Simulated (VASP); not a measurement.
Crystal: HfCl6.

```xyz
7
Lattice="5.6613 0.0000 0.0000 0.0000 5.6613 0.0000 0.0000 0.0000 5.6613" Properties=species:S:1:pos:R:3 pbc="T T T"
Hf    0.0000    0.0000    0.0000
Cl    1.1251    2.8306    2.8306
Cl    2.8306    4.5362    2.8306
Cl    2.8306    1.1251    2.8306
Cl    4.5362    2.8306    2.8306
Cl    2.8306    2.8306    1.1251
Cl    2.8306    2.8306    4.5362
```

The cell was generated, and may not be a known phase.

```yaml
Program: VASP 6.6.1
Task: relaxation of cell and atoms
Functional: PBE
Potentials_or_basis: VASP PAW PBE potentials, release 64 (Hf_pv, Cl)
Cutoff: 500 eV
k_mesh: 3 × 3 × 3
Occupations: gaussian, width 0.2 eV
Spin: no spin polarisation
```

At the start: pressure 20.4 GPa; volume 25.92 Å³/atom.

**Question.** How do energy, volume and symmetry change on relaxing?

**Answer.** Over 9 steps the energy falls by 1106.6 meV/atom and the volume is 48.21 Å³/atom (+86.0 %); space group Pm-3m (No. 221, to 0.1 Å) before and after.

The path:
| step | energy change (eV) | largest force (eV/Å) | pressure (GPa) | volume (Å³) |
| --- | --- | --- | --- | --- |
| 1 | 0.0000 | 5.2640 | 20.39 | 181.44 |
| 2 | -7.4126 | 0.8605 | 2.53 | 282.56 |
| 3 | -7.4288 | 1.0562 | 2.47 | 287.83 |
| 4 | -7.4185 | 1.4729 | 2.44 | 298.56 |
| 5 | -7.6262 | 0.7945 | -0.72 | 337.68 |
| 6 | -7.7210 | 0.1637 | 0.21 | 321.89 |
| 7 | -7.7209 | 0.1403 | 0.25 | 321.42 |
| 8 | -7.7303 | 0.1173 | 0.19 | 325.38 |
| 9 | -7.7463 | 0.0507 | 0.04 | 337.48 |

Final structure:
```yaml
crystal:
  lattice:
    - [6.96222, 0.00000, 0.00000]
    - [0.00000, 6.96222, 0.00000]
    - [0.00000, 0.00000, 6.96222]
  atoms:
    - { symbol: Hf, position: [0.00000, 0.00000, 0.00000] }
    - { symbol: Cl, position: [0.15090, 0.50000, 0.50000] }
    - { symbol: Cl, position: [0.50000, 0.84910, 0.50000] }
    - { symbol: Cl, position: [0.50000, 0.15090, 0.50000] }
    - { symbol: Cl, position: [0.84910, 0.50000, 0.50000] }
    - { symbol: Cl, position: [0.50000, 0.50000, 0.15090] }
    - { symbol: Cl, position: [0.50000, 0.50000, 0.84910] }
```

Caveat: the k points lie up to 0.30 Å⁻¹ apart in the final cell; the volume moved by over 15 % at a fixed basis, so the end points are rough; the highest band isn't always empty, so the run may have too few bands; the relaxation stopped at a loose force limit of 0.08 eV/Å, so its end isn't a converged minimum.

Time and hardware: the PBE cell relaxation behind this (7 atoms in its input) needed 7.6 min (wall time) on one MPI rank of Intel Xeon 8481C. Command: `mpirun -np 1 vasp_std > vasp.out`. The host was shared with other jobs.

Refining the calculation:

The output of the VASP run above holds a warning:

```
Your highest band is occupied at some k-points! Unless you are
performing a calculation for an insulator or semiconductor, without
unoccupied bands, you have included TOO FEW BANDS!! Please increase
the parameter NBANDS in file INCAR to ensure that the highest band
is unoccupied at all k-points. It is always recommended to include
a few unoccupied bands to accelerate the convergence of
molecular-dynamics runs (even for insulators or semiconductors),
since the presence of unoccupied bands improves wavefunction
prediction and helps to suppress 'band-crossings'.
```

With 31 bands the highest one wasn't always empty. A run without an empty band can't tell whether further states should be occupied, and if they should, its results are off.

So the calculation was run again with this line in the INCAR, all else as before:

```
NBANDS = 44
```

The warning no longer appears.

|  | first run | second run |
| --- | --- | --- |
| relaxed volume per atom (Å³) | 48.21 | 48.39 |
| relaxed length of the first cell vector (Å) | 6.962 | 6.971 |

Here the values hardly move, which could only be known by checking.

Both runs used VASP 6.6.1, the later one in a build with local bug fixes. The second took 164 s on one core of an Intel Xeon 6975P-C, on a shared host.
